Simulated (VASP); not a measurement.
# Ce (Fm-3m) in VASP: further runs

Runs on Ce. Level: r2SCAN. Tasks: single point.

Program: VASP 6.6.1. These are calculated values, not measurements. Logs are shortened: lines on timing, memory, paths and dates and some standing lists are left out, and cuts for length are marked.

## 1. The cell of the first run

Symmetry: Fm-3m, No. 225, cubic system. The conventional cell has a = 4.678 Å, b = 4.678 Å, c = 4.678 Å, α = 90.00°, β = 90.00°, γ = 90.00°. Within 4.4 Å of Ce (site symmetry m-3m) lie 12 Ce at 3.31 Å.

## 2. Single point, r2SCAN

POSCAR

```
Ce
1.0
    0.0000000000      2.3390384114      2.3390384114
    2.3390384114      0.0000000000      2.3390384114
    2.3390384114      2.3390384114      0.0000000000
Ce
1
Direct
    0.0000000000      0.0000000000      0.0000000000
```

INCAR.step1

```
SYSTEM = Ce
ALGO = Normal ; EDIFF = 1E-4
ENCUT = 520 ; GGA = PE
ISMEAR = -1 ; LASPH = .TRUE.
LCHARG = .FALSE. ; LREAL = .FALSE.
LWAVE = .TRUE. ; NBANDS = 12
NELM = 80 ; PREC = Accurate
SIGMA = 1.0
```

INCAR.step2

```
SYSTEM = Ce
ALGO = Normal ; EDIFF = 1E-6
ENCUT = 520 ; ISIF = 2
ISMEAR = -1 ; ISTART = 1
LASPH = .TRUE. ; LCHARG = .TRUE.
LELF = .TRUE. ; LMIXTAU = .TRUE.
LREAL = .FALSE. ; LVHAR = .TRUE.
LWAVE = .FALSE. ; METAGGA = R2SCAN
NBANDS = 12 ; NELM = 80
PREC = Accurate ; SIGMA = 1.0
```

KPOINTS

```
k-points
0
G
  12 12 12
  0 0 0
```

Potentials or basis: VASP PAW PBE potentials, release 64 (Ce).

The run is started by

```console
$ cat potpaw_PBE.64/Ce/POTCAR > POTCAR
$ cp INCAR.step1 INCAR
$ mpirun -np 1 vasp_std > vasp.out
$ cp INCAR.step2 INCAR
$ mpirun -np 1 vasp_std > vasp.out
```

OUTCAR:

```text
SYSTEM = Ce
   EDIFF = 1E-6
   ENCUT = 520
   ISIF = 2
   ISMEAR = -1
   ISTART = 1
   LASPH = .TRUE.
   LREAL = .FALSE.
   METAGGA = R2SCAN
   NELM = 80
   PREC = Accurate

 ion  position               nearest neighbor table
   1  0.000  0.000  0.000-

  LATTYP: Found a face centered cubic cell.
 ALAT       =     4.6780768228

  Lattice vectors:

 A1 = (   0.0000000000,   2.3390384114,   2.3390384114)
 A2 = (   2.3390384114,   0.0000000000,   2.3390384114)
 A3 = (   2.3390384114,   2.3390384114,   0.0000000000)

Analysis of symmetry for initial positions (statically):
=====================================================================
 Subroutine PRICEL returns:
 Original cell was already a primitive cell.

 Routine SETGRP: Setting up the symmetry group for a
 face centered cubic supercell.

 Subroutine GETGRP returns: Found 48 space group operations
 (whereof 48 operations were pure point group operations)
 out of a pool of 48 trial point group operations.

The static configuration has the point symmetry O_h .

Analysis of symmetry for dynamics (positions and initial velocities):
=====================================================================
 Subroutine PRICEL returns:
 Original cell was already a primitive cell.

 Routine SETGRP: Setting up the symmetry group for a
 face centered cubic supercell.

 Subroutine GETGRP returns: Found 48 space group operations
 (whereof 48 operations were pure point group operations)
 out of a pool of 48 trial point group operations.

The dynamic configuration has the point symmetry O_h .

 Subroutine INISYM returns: Found 48 space group operations
 (whereof 48 operations are pure point group operations),
 and found     1 'primitive' translations

----------------------------------------------------------------------------------------

                                     Primitive cell

  volume of cell :      25.5942

  direct lattice vectors                    reciprocal lattice vectors
     0.000000000  2.339038411  2.339038411    -0.213763056  0.213763056  0.213763056
     2.339038411  0.000000000  2.339038411     0.213763056 -0.213763056  0.213763056
     2.339038411  2.339038411  0.000000000     0.213763056  0.213763056 -0.213763056

  length of vectors
     3.307899844  3.307899844  3.307899844     0.370248475  0.370248475  0.370248475

  position of ions in fractional coordinates (direct lattice)
     0.000000000  0.000000000  0.000000000

  ion indices of the primitive-cell ions
   primitive index   ion index
                 1           1

----------------------------------------------------------------------------------------

 KPOINTS: k-points

Automatic generation of k-mesh.
 Grid dimensions read from file:
 generate k-points for:   12   12   12

 Generating k-lattice:

  Cartesian coordinates                     Fractional coordinates (reciprocal lattice)
    -0.017813588  0.017813588  0.017813588     0.083333333  0.000000000  0.000000000
     0.017813588 -0.017813588  0.017813588     0.000000000  0.083333333  0.000000000
     0.017813588  0.017813588 -0.017813588     0.000000000  0.000000000  0.083333333

  Length of vectors
     0.030854040  0.030854040  0.030854040

  Shift w.r.t. Gamma in fractional coordinates (k-lattice)
     0.000000000  0.000000000  0.000000000

 Subroutine IBZKPT returns following result:
 ===========================================

 Found     72 irreducible k-points:

 Following reciprocal coordinates:
            Coordinates               Weight
  0.000000  0.000000  0.000000      1.000000
  0.083333  0.000000  0.000000      8.000000
  0.166667  0.000000  0.000000      8.000000
  0.250000  0.000000  0.000000      8.000000
  0.333333  0.000000  0.000000      8.000000
  0.416667  0.000000  0.000000      8.000000
[... 16 lines left out ...]
  0.500000  0.166667  0.000000     24.000000
 -0.416667  0.166667  0.000000     24.000000
 [... further k-points ...]
   k-points           NKPTS =     72   k-points in BZ     NKDIM =     72   number of bands    NBANDS=     12
   number of dos      NEDOS =    301   number of ions     NIONS =      1
   total plane-waves  NPLWV =  21952
   dimension x,y,z NGX =    28 NGY =   28 NGZ =   28
   dimension x,y,z NGXF=    56 NGYF=   56 NGZF=   56
   ions per type =               1
   NGX,Y,Z   is equivalent  to a cutoff of  14.07, 14.07, 14.07 a.u.
   NGXF,Y,Z  is equivalent  to a cutoff of  28.14, 28.14, 28.14 a.u.
 SYSTEM =  Ce
   PREC   = accura    normal or accurate (medium, high low for compatibility)
   ISTART =      1    job   : 0-new  1-cont  2-samecut
   ICHARG =      0    charge: 1-file 2-atom 10-const
   ISPIN  =      1    spin polarized calculation?
   LNONCOLLINEAR =      F non collinear calculations
   LSORBIT =      F    spin-orbit coupling
   LASPH  =      T    aspherical Exc in radial PAW
   ENCUT  =  520.0 eV  38.22 Ry    6.18 a.u.   6.15  6.15  6.15*2*pi/ulx,y,z
   NELM   =     80;   NELMIN=  2; NELMDL=  0     # of ELM steps
[... 63 lines left out ...]
      7      11.9378      0.26311
      8      11.9378      0.26311
      9      11.9378      0.26311
     10      12.0209      0.24470
     11      12.0209      0.24470
     12      12.0209      0.24470

 k-point     2 :       0.0833    0.0000    0.0000
  band No.  band energies     occupation
      1     -25.3468      2.00000
      2      -6.2921      2.00000
      3      -6.0442      2.00000
      4      -6.0442      2.00000
      5       7.7003      1.82591
      6      10.7276      0.67381
      7      11.9161      0.26810
      8      11.9161      0.26810
      9      11.9410      0.26239
     10      12.0479      0.23896
     11      12.0479      0.23896
     12      12.3133      0.18850

 k-point     3 :       0.1667    0.0000    0.0000
  band No.  band energies     occupation
      1     -25.2298      2.00000
      2      -6.9985      2.00000
      3      -6.1246      2.00000
      4      -6.1246      2.00000
      5       8.3918      1.68013
      6      10.4385      0.80841
      7      11.7997      0.29630
      8      11.8732      0.27823
      9      11.8732      0.27822
     10      12.0811      0.23205
     11      12.0811      0.23205
     12      12.7891      0.12147

 k-point     4 :       0.2500    0.0000    0.0000
  band No.  band energies     occupation
      1     -25.0638      2.00000
      2      -7.8702      2.00000
      3      -6.2316      2.00000
      4      -6.2316      2.00000
      5       8.5181      1.64471
      6      11.0964      0.52004
      7      11.5969      0.35121
      8      11.8035      0.29534
      9      11.8035      0.29534
     10      12.0978      0.22865
     11      12.0978      0.22865
     12      13.0303      0.09670

 k-point     5 :       0.3333    0.0000    0.0000
  band No.  band energies     occupation
      1     -24.8902      2.00000
      2      -8.6668      2.00000
      3      -6.3354      2.00000
      4      -6.3354      2.00000
      5       8.2358      1.71987
      6      11.3855      0.41667
      7      11.7013      0.32201
      8      11.7013      0.32201
      9      12.0101      0.24702
     10      12.1054      0.22711
     11      12.1054      0.22711
     12      13.0379      0.09600
[... 228 lines left out ...]
      1     -24.8961      2.00000
      2      -8.1869      2.00000
      3      -6.6356      2.00000
      4      -6.6021      2.00000
      5       8.8380      1.54147
      6       9.9336      1.05841
      7      11.0525      0.53711
      8      12.0934      0.22954
      9      12.2737      0.19537
     10      12.3117      0.18878
     11      12.3731      0.17854
     12      12.6845      0.13396

 k-point    22 :       0.4167    0.1667    0.0000
  band No.  band energies     occupation
      1     -24.7490      2.00000
      2      -8.7602      2.00000
      3      -6.8401      2.00000
      4      -6.6598      2.00000
      5       8.6649      1.59979
      6      10.1048      0.97287
      7      11.2714      0.45558
      8      12.0507      0.23837
      9      12.2103      0.20685
     10      12.3121      0.18870
     11      12.5214      0.15585
     12      12.7386      0.12736

 k-point    23 :       0.5000    0.1667    0.0000
  band No.  band energies     occupation
      1     -24.6537      2.00000
      2      -9.0985      2.00000
      3      -7.0288      2.00000
      4      -6.6482      2.00000
      5       8.6677      1.59890
      6       9.9816      1.03445
      7      11.7322      0.31374
      8      11.9583      0.25847
      9      12.1638      0.21562
     10      12.3116      0.18880
     11      12.6049      0.14427
     12      12.7966      0.12062

 k-point    24 :      -0.4167    0.1667    0.0000
  band No.  band energies     occupation
      1     -24.6409      2.00000
      2      -9.1320      2.00000
      3      -7.1485      2.00000
      4      -6.5700      2.00000
      5       8.8441      1.53934
      6       9.9223      1.06403
      7      11.8635      0.28055
      8      12.0147      0.24604
      9      12.1109      0.22601
     10      12.3000      0.19080
     11      12.6424      0.13932
     12      12.8386      0.11594

 [... further k-points ...]

------------------------ aborting loop because EDIFF is reached ----------------------------------------

  FORCE on cell =-STRESS in cart. coord.  units (eV):
  Direction    XX          YY          ZZ          XY          YZ          ZX
  --------------------------------------------------------------------------------------
  -------------------------------------------------------------------------------------
  Total        2.6109048      2.6109048      2.6109048     -0.0000000      0.0000000      0.0000000
  in kB      163.4404577    163.4404577    163.4404577     -0.0000000      0.0000000      0.0000000
  external PRESSURE =     163.4404577 kB  Pullay stress =       0.0000000 kB

 VOLUME and BASIS-vectors are now :
 -----------------------------------------------------------------------------
  energy-cutoff  :      520.00
  volume of cell :       25.59
      direct lattice vectors                 reciprocal lattice vectors
     0.000000000  2.339038411  2.339038411    -0.213763056  0.213763056  0.213763056
     2.339038411  0.000000000  2.339038411     0.213763056 -0.213763056  0.213763056
     2.339038411  2.339038411  0.000000000     0.213763056  0.213763056 -0.213763056

 POSITION                                       TOTAL-FORCE (eV/Angst)
 -----------------------------------------------------------------------------------
      0.00000      0.00000      0.00000         0.000000      0.000000     -0.000000
 -----------------------------------------------------------------------------------
    total drift:                                0.000000     -0.000000     -0.000000

  FREE ENERGIE OF THE ION-ELECTRON SYSTEM (eV)
  ---------------------------------------------------
  free  energy   TOTEN  =       -34.6324580640 eV

  energy  without entropy=      -28.3746439091  energy(sigma->0) =      -31.50355099
```

Wall time 2.2 min (1 thread of Intel Xeon Platinum 8488C (Sapphire Rapids), shared host); peak memory 0.19 GiB.

Results:

```
Free energy            : -34.6325 eV
Pressure               : 16.3 GPa
Band gap on the k mesh : zero (bands 6 and 7 overlap by 1.04 eV)
```

Caveat: the highest band isn't always empty, so the run may have too few bands; the cell stands under pressure; so wide a smearing shifts energies and pressures; the PAW data sets were made with another functional, which shifts forces and pressure a little; spin-orbit coupling is left out, which moves the levels of the heavy elements; semilocal functionals describe open f shells poorly, which spoils levels, moments and volumes. Spin polarisation is off, so any magnetic state and its effect on volume and gap are missing.

## 3. Single point, r2SCAN

POSCAR is that of step 2.

INCAR.step1

```
ALGO = Normal
EDIFF = 1E-4
ENCUT = 520
GGA = PE
ISMEAR = 0
LASPH = T
LCHARG = F
LREAL = F
LWAVE = T
NBANDS = 12
NELM = 100
PREC = Accurate
SIGMA = 0.01
```

INCAR.step2

```
ALGO = Normal
EDIFF = 1E-6
ENCUT = 520
ISIF = 2
ISMEAR = 0
ISTART = 1
LASPH = T
LCHARG = F
LMIXTAU = T
LREAL = F
LWAVE = F
METAGGA = R2SCAN
NBANDS = 12
NELM = 100
PREC = Accurate
SIGMA = 0.01
```

KPOINTS

```
k-points
0
Gamma
  12 12 12
```

Potentials or basis: VASP PAW PBE potentials, release 64 (Ce).

The run is started by

```console
$ cat potpaw_PBE.64/Ce/POTCAR > POTCAR
$ cp INCAR.step1 INCAR
$ mpirun -np 1 vasp_std > vasp.out
$ cp INCAR.step2 INCAR
$ mpirun -np 1 vasp_std > vasp.out
```

Run time: 98 s. Hardware: 1 thread of Intel Xeon Platinum 8488C (Sapphire Rapids), shared host; peak memory 0.19 GiB.

It converged, with:

```yaml
Free_energy: -30.8357 eV
Pressure: -0.7 GPa
Band_gap_on_the_k_mesh: zero (bands 6 and 7 overlap by 0.53 eV)
```

Levels at points of the mesh, in eV from the Fermi level:
| k point | band 3 | band 4 | band 5 | band 6 | band 7 | band 8 | band 9 | band 10 |
| --- | --- | --- | --- | --- | --- | --- | --- | --- |
| (0.00, 0.00, 0.00) | -16.73 | -16.73 | -2.88 | -0.40 | 0.39 | 0.39 | 0.39 | 1.38 |
| (0.50, 0.00, 0.00) | -17.13 | -17.13 | -2.30 | -0.22 | 0.62 | 0.62 | 0.72 | 1.06 |
| (0.50, 0.50, 0.00) | -17.87 | -17.87 | -3.29 | -2.61 | 0.71 | 0.73 | 0.80 | 0.80 |

Caveat: the PAW data sets were made with another functional, which shifts forces and pressure a little; spin-orbit coupling is left out, which moves the levels of the heavy elements; semilocal functionals describe open f shells poorly, which spoils levels, moments and volumes. Spin polarisation is off, so any magnetic state and its effect on volume and gap are missing.

## 4. Single point, r2SCAN

POSCAR is that of step 3.

INCAR.step1

```
SYSTEM = Ce
  ALGO = Normal
  EDIFF = 1E-4
  ENCUT = 520
  GGA = PE
  ISMEAR = 0
  LASPH = .True.
  LCHARG = .False.
  LREAL = .False.
  LWAVE = .True.
  NBANDS = 12
  NELM = 60
  PREC = Accurate
  SIGMA = 0.03
```

INCAR.step2

```
SYSTEM = Ce
  ALGO = Normal
  EDIFF = 1E-6
  ENCUT = 520
  ISIF = 2
  ISMEAR = 0
  ISTART = 1
  LASPH = .True.
  LCHARG = .True.
  LELF = .True.
  LMIXTAU = .True.
  LREAL = .False.
  LVHAR = .True.
  LWAVE = .False.
  METAGGA = R2SCAN
  NBANDS = 12
  NELM = 60
  PREC = Accurate
  SIGMA = 0.03
```

KPOINTS

```
k-points
0
Gamma
  12 12 12
  0 0 0
```

The run is started by

```console
$ cat potpaw_PBE.64/Ce/POTCAR > POTCAR
$ cp INCAR.step1 INCAR
$ mpirun -np 1 vasp_std > vasp.out
$ cp INCAR.step2 INCAR
$ mpirun -np 1 vasp_std > vasp.out
```

It took 97 s on 1 thread of Intel Xeon Platinum 8488C (Sapphire Rapids), shared host; peak memory 0.19 GiB.

Results (log left out):

```
Free energy            : -30.8359 eV
Pressure               : -0.7 GPa
Band gap on the k mesh : zero (bands 6 and 7 overlap by 0.53 eV)
```

Levels at points of the mesh, in eV from the Fermi level:
```tsv
k point	band 3	band 4	band 5	band 6	band 7	band 8	band 9	band 10
(0.00, 0.00, 0.00)	-16.72	-16.72	-2.87	-0.39	0.40	0.40	0.40	1.39
(0.50, 0.00, 0.00)	-17.12	-17.12	-2.29	-0.21	0.62	0.62	0.73	1.07
(0.50, 0.50, 0.00)	-17.86	-17.86	-3.28	-2.60	0.71	0.74	0.80	0.80
```

Caveat: the PAW data sets were made with another functional, which shifts forces and pressure a little; spin-orbit coupling is left out, which moves the levels of the heavy elements; semilocal functionals describe open f shells poorly, which spoils levels, moments and volumes. Spin polarisation is off, so any magnetic state and its effect on volume and gap are missing.

## 5. Single point, r2SCAN

POSCAR is that of step 4.

INCAR.step1

```
SYSTEM = Ce
PREC = Accurate ; ENCUT = 520
ISMEAR = 0 ; SIGMA = 0.1
LREAL = .False. ; LASPH = .True.
NELM = 80 ; NBANDS = 12
GGA = PE ; ALGO = Normal
EDIFF = 1E-4 ; LWAVE = .True.
LCHARG = .False.
```

INCAR.step2

```
SYSTEM = Ce
PREC = Accurate ; ENCUT = 520
EDIFF = 1E-6 ; ISMEAR = 0
SIGMA = 0.1 ; LREAL = .False.
LASPH = .True. ; NELM = 80
ALGO = Normal ; ISIF = 2
LWAVE = .False. ; LCHARG = .True.
METAGGA = R2SCAN ; LMIXTAU = .True.
LELF = .True. ; LVHAR = .True.
NBANDS = 12 ; ISTART = 1
```

KPOINTS

```
Automatic mesh
0
Gamma
  12 12 12
  0 0 0
```

The run is started by

```console
$ cat potpaw_PBE.64/Ce/POTCAR > POTCAR
$ cp INCAR.step1 INCAR
$ mpirun -np 1 vasp_std > vasp.out
$ cp INCAR.step2 INCAR
$ mpirun -np 1 vasp_std > vasp.out
```

Wall time 1.7 min (1 thread of Intel Xeon Platinum 8488C (Sapphire Rapids), shared host); peak memory 0.19 GiB.

Results (log left out):

* Free energy: -30.8386 eV
* Pressure: -0.7 GPa
* Band gap on the k mesh: zero (bands 6 and 7 overlap by 0.52 eV)

Levels at points of the mesh, in eV from the Fermi level:
| k point | band 2 | band 3 | band 4 | band 5 | band 6 | band 7 | band 8 | band 9 | band 10 | band 11 |
| --- | --- | --- | --- | --- | --- | --- | --- | --- | --- | --- |
| (0.00, 0.00, 0.00) | -16.73 | -16.73 | -16.73 | -2.87 | -0.40 | 0.39 | 0.39 | 0.39 | 1.38 | 1.38 |
| (0.50, 0.00, 0.00) | -19.94 | -17.12 | -17.12 | -2.29 | -0.22 | 0.62 | 0.62 | 0.72 | 1.06 | 1.06 |
| (0.50, 0.50, 0.00) | -19.70 | -17.87 | -17.87 | -3.28 | -2.61 | 0.71 | 0.73 | 0.80 | 0.80 | 0.88 |

Caveat: the PAW data sets were made with another functional, which shifts forces and pressure a little; spin-orbit coupling is left out, which moves the levels of the heavy elements; semilocal functionals describe open f shells poorly, which spoils levels, moments and volumes. Spin polarisation is off, so any magnetic state and its effect on volume and gap are missing.

## 6. Single point, r2SCAN

POSCAR is that of step 5.

INCAR.step1

```
SYSTEM = Ce
ALGO = Normal
EDIFF = 1E-4
ENCUT = 520
GGA = PE
ISMEAR = 0
LASPH = .TRUE.
LCHARG = .FALSE.
LREAL = .FALSE.
LWAVE = .TRUE.
NBANDS = 12
NELM = 60
PREC = Accurate
SIGMA = 0.2
```

INCAR.step2

```
SYSTEM = Ce
ALGO = Normal
EDIFF = 1E-7
ENCUT = 520
ISIF = 2
ISMEAR = 0
ISTART = 1
LASPH = .TRUE.
LCHARG = .FALSE.
LMIXTAU = .TRUE.
LREAL = .FALSE.
LWAVE = .FALSE.
METAGGA = R2SCAN
NBANDS = 12
NELM = 60
PREC = Accurate
SIGMA = 0.2
```

KPOINTS

```
k-points
0
G
  12 12 12
  0 0 0
```

Potentials or basis: VASP PAW PBE potentials, release 64 (Ce).

The run is started by

```console
$ cat potpaw_PBE.64/Ce/POTCAR > POTCAR
$ cp INCAR.step1 INCAR
$ mpirun -np 1 vasp_std > vasp.out
$ cp INCAR.step2 INCAR
$ mpirun -np 1 vasp_std > vasp.out
```

Wall time 1.8 min (1 thread of Intel Xeon Platinum 8488C (Sapphire Rapids), shared host); peak memory 0.19 GiB.

It converged, with:

```
Free energy            : -30.8510 eV
Pressure               : -0.6 GPa
Band gap on the k mesh : zero (bands 6 and 7 overlap by 0.52 eV)
```

Levels at points of the mesh, in eV from the Fermi level:
| k point | band 3 | band 4 | band 5 | band 6 | band 7 | band 8 | band 9 | band 10 |
| --- | --- | --- | --- | --- | --- | --- | --- | --- |
| (0.00, 0.00, 0.00) | -16.71 | -16.71 | -2.86 | -0.37 | 0.41 | 0.41 | 0.41 | 1.40 |
| (0.50, 0.00, 0.00) | -17.11 | -17.11 | -2.28 | -0.19 | 0.64 | 0.64 | 0.75 | 1.08 |
| (0.50, 0.50, 0.00) | -17.85 | -17.85 | -3.27 | -2.59 | 0.72 | 0.76 | 0.81 | 0.81 |

Caveat: the PAW data sets were made with another functional, which shifts forces and pressure a little; spin-orbit coupling is left out, which moves the levels of the heavy elements; semilocal functionals describe open f shells poorly, which spoils levels, moments and volumes. Spin polarisation is off, so any magnetic state and its effect on volume and gap are missing.

## 7. Overview

| smearing | gap on the mesh (eV) | pressure (GPa) |
| --- | --- | --- |
| fermi-dirac 1 eV | none | 16.3 |
| gaussian 0.01 eV | none | -0.7 |
| gaussian 0.03 eV | none | -0.7 |
| gaussian 0.1 eV | none | -0.7 |
| gaussian 0.2 eV | none | -0.6 |

Alike in all rows: task single point; level r2SCAN; potentials or basis VASP PAW PBE potentials, release 64 (Ce); no spin polarisation; cell as given; k mesh 12 × 12 × 12; cutoff (eV) 520.

Caveats: the PAW data sets were made with another functional, which shifts forces and pressure a little; spin-orbit coupling is left out, which moves the levels of the heavy elements; semilocal functionals describe open f shells poorly, which spoils levels, moments and volumes; the highest band isn't always empty, so the run may have too few bands (at least some runs); the cell stands under pressure (at least some runs); so wide a smearing shifts energies and pressures (at least some runs).

Absolute energies hang on the potentials; compare differences alone.

A second look at the settings:

The output of one of the VASP runs behind these results (Ce, r2SCAN, 12×12×12 mesh) holds a warning:

```
Your highest band is occupied at some k-points! Unless you are
performing a calculation for an insulator or semiconductor, without
unoccupied bands, you have included TOO FEW BANDS!! Please increase
the parameter NBANDS in file INCAR to ensure that the highest band
is unoccupied at all k-points. It is always recommended to include
a few unoccupied bands to accelerate the convergence of
molecular-dynamics runs (even for insulators or semiconductors),
since the presence of unoccupied bands improves wavefunction
prediction and helps to suppress 'band-crossings'.
```

With 12 bands the highest one wasn't always empty. A run without an empty band can't tell whether further states should be occupied, and if they should, its results are off.

The run was repeated with this line in the INCAR, all else as before:

```
NBANDS = 18
```

The warning no longer appears.

|  | first run | second run |
| --- | --- | --- |
| energy per atom, σ → 0 (eV) | -31.5036 | -31.4381 |
| pressure (GPa) | 16.34 | 18.81 |

With the change the energy per atom rises by 0.0655 eV and the pressure rises by 2.47 GPa. As far as this setting goes, the second run's values are the better ones. The other settings and the input cell are as before, and weren't tested.

Both runs used VASP 6.6.1, the later one in a build with local bug fixes that don't change this comparison. The second took 120 s on one core of an Intel Xeon Platinum 8259CL, on a shared host.
